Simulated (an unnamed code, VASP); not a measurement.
One calculation of Te3MoPt, two programs

INCAR

```
PREC = Accurate
ENCUT = 600
EDIFF = 1E-6
ISMEAR = 0
SIGMA = 0.1
LREAL = F
LASPH = T
NELM = 60
ALGO = Normal
ISIF = 3
LWAVE = F
LCHARG = F
GGA = PE
IBRION = 2
NSW = 90
EDIFFG = -0.04
```

The input KPOINTS:

```
Automatic mesh
0
Gamma
  4 4 4
```

The input POSCAR:

```
Te3MoPt
1.0
    3.5465479900     -3.5947068100      0.0000000000
    3.5465479900      3.5947068100      0.0000000000
    0.0000000000      0.0000000000      4.7585434200
Te Mo Pt
3 1 1
Direct
    0.5000000000      0.0000000000      0.0000000000
    0.0000000000      0.5000000000      0.0000000000
    0.5000000000      0.5000000000      0.5000000000
    0.0000000000      0.0000000000      0.5000000000
    0.5000000000      0.5000000000      0.0000000000
```

Input for the unnamed code:

```yaml
crystal:
  lattice:
    - [3.54654799, -3.59470681, 0.0]
    - [3.54654799, 3.59470681, 0.0]
    - [0.0, 0.0, 4.75854342]
  atoms:
    - { symbol: Te, position: [0.5, 0.0, 0.0] }
    - { symbol: Te, position: [0.0, 0.5, 0.0] }
    - { symbol: Te, position: [0.5, 0.5, 0.5] }
    - { symbol: Mo, position: [0.0, 0.0, 0.5] }
    - { symbol: Pt, position: [0.5, 0.5, 0.0] }
basis:
  ecutwfc: 420
kpoints:
  mp_grid: { grid: [4, 4, 4] }
hamiltonian:
  xc: pbe
scf:
  occupations: { method: gaussian, width: 0.1 }
  lower_state_search: "off"
output:
  forces: true
  stress: true
  eigenvalues: true
relax:
  adjacent_minimum: "off"
  f_tol: 0.04
  max_steps: 70
  cell: { stress_tol: 0.4 }
```

Change from the starting cell: species swapped into the KAgF3 type (Cmmm, No. 65).

Alike in both runs: task relaxation of cell and atoms; functional PBE; k mesh 4 × 4 × 4; occupations gaussian, width 0.1 eV; no spin polarisation.

|  | VASP | unnamed code |
| --- | --- | --- |
| version | VASP 6.6.1 | unnamed code |
| potentials or method | VASP PAW PBE potentials, release 64 (Te, Mo_sv, Pt), cutoff 600 eV | scalar-relativistic, plane waves, PAW |
| valence electrons in the cell | 42 | 80 |

```csv
,VASP,unnamed code,unnamed code less VASP
"gap on the k mesh at the Fermi level, each at its own relaxed structure (eV)",none,none,-
relaxed volume (Å³/atom),28.07,28.11,+0.034
relaxed length of the cell vector where the two differ most in proportion (Å),5.201,5.210,+0.0089
```

A gap of «none» marks a metal or a gap that the smearing closes. VASP's potentials hold 42 valence electrons a cell and the unnamed code's 80, so a difference there can come from the potentials and not from the codes.

Spin-orbit coupling is off throughout. Noted on VASP's run: the volume moved by over 15 %; too few bands were computed for a metal, which may touch its energy and stress.

Time and hardware:

|  | unnamed code | VASP |
| --- | --- | --- |
| wall time | 30 s | not given |
| run on | 1 thread | 1 core |
| processor | Intel Xeon Platinum 8375C (Ice Lake) | Intel Xeon 6975P-C (Granite Rapids) |
| launch command | `dft run input.yaml --threads 1 --pin off --max-ram 2560MiB --backend cpu --events-out ev --progress --plain --runs-dir out` | `mpirun -np 1 vasp_std > vasp.out` |

Each time is that of a single run on a host shared with other jobs, which can slow it. The unnamed code's time covers its whole relaxation, of 5 steps. The unnamed code was a development build. These times show the scale of the cost.

A closer look at the VASP input:

There is a warning in the output of the VASP run above:

```
Your highest band is occupied at some k-points! Unless you are
performing a calculation for an insulator or semiconductor, without
unoccupied bands, you have included TOO FEW BANDS!! Please increase
the parameter NBANDS in file INCAR to ensure that the highest band
is unoccupied at all k-points. It is always recommended to include
a few unoccupied bands to accelerate the convergence of
molecular-dynamics runs (even for insulators or semiconductors),
since the presence of unoccupied bands improves wavefunction
prediction and helps to suppress 'band-crossings'.
```

With 25 bands the highest one wasn't always empty. A run without an empty band can't tell whether further states should be occupied, and if they should, its results are off.

The run was repeated with this line in the INCAR, and nothing else changed:

```
NBANDS = 35
```

The warning no longer appears.

|  | first run | second run |
| --- | --- | --- |
| energy per atom, σ → 0 (eV) | -4.1553 | -4.1579 |
| relaxed volume per atom (Å³) | 28.07 | 28.07 |
| relaxed length of the third cell vector (Å) | 5.201 | 5.199 |

With the change the energy per atom falls by 0.0026 eV. As far as this setting goes, the second run's values are the better ones. But the second run ends far from its input cell, whose plane waves it kept, so it should be relaxed again from there. The other settings and the input cell are as before, and weren't tested.

Both runs used VASP 6.6.1, the later one in a build with local bug fixes that don't change this comparison.
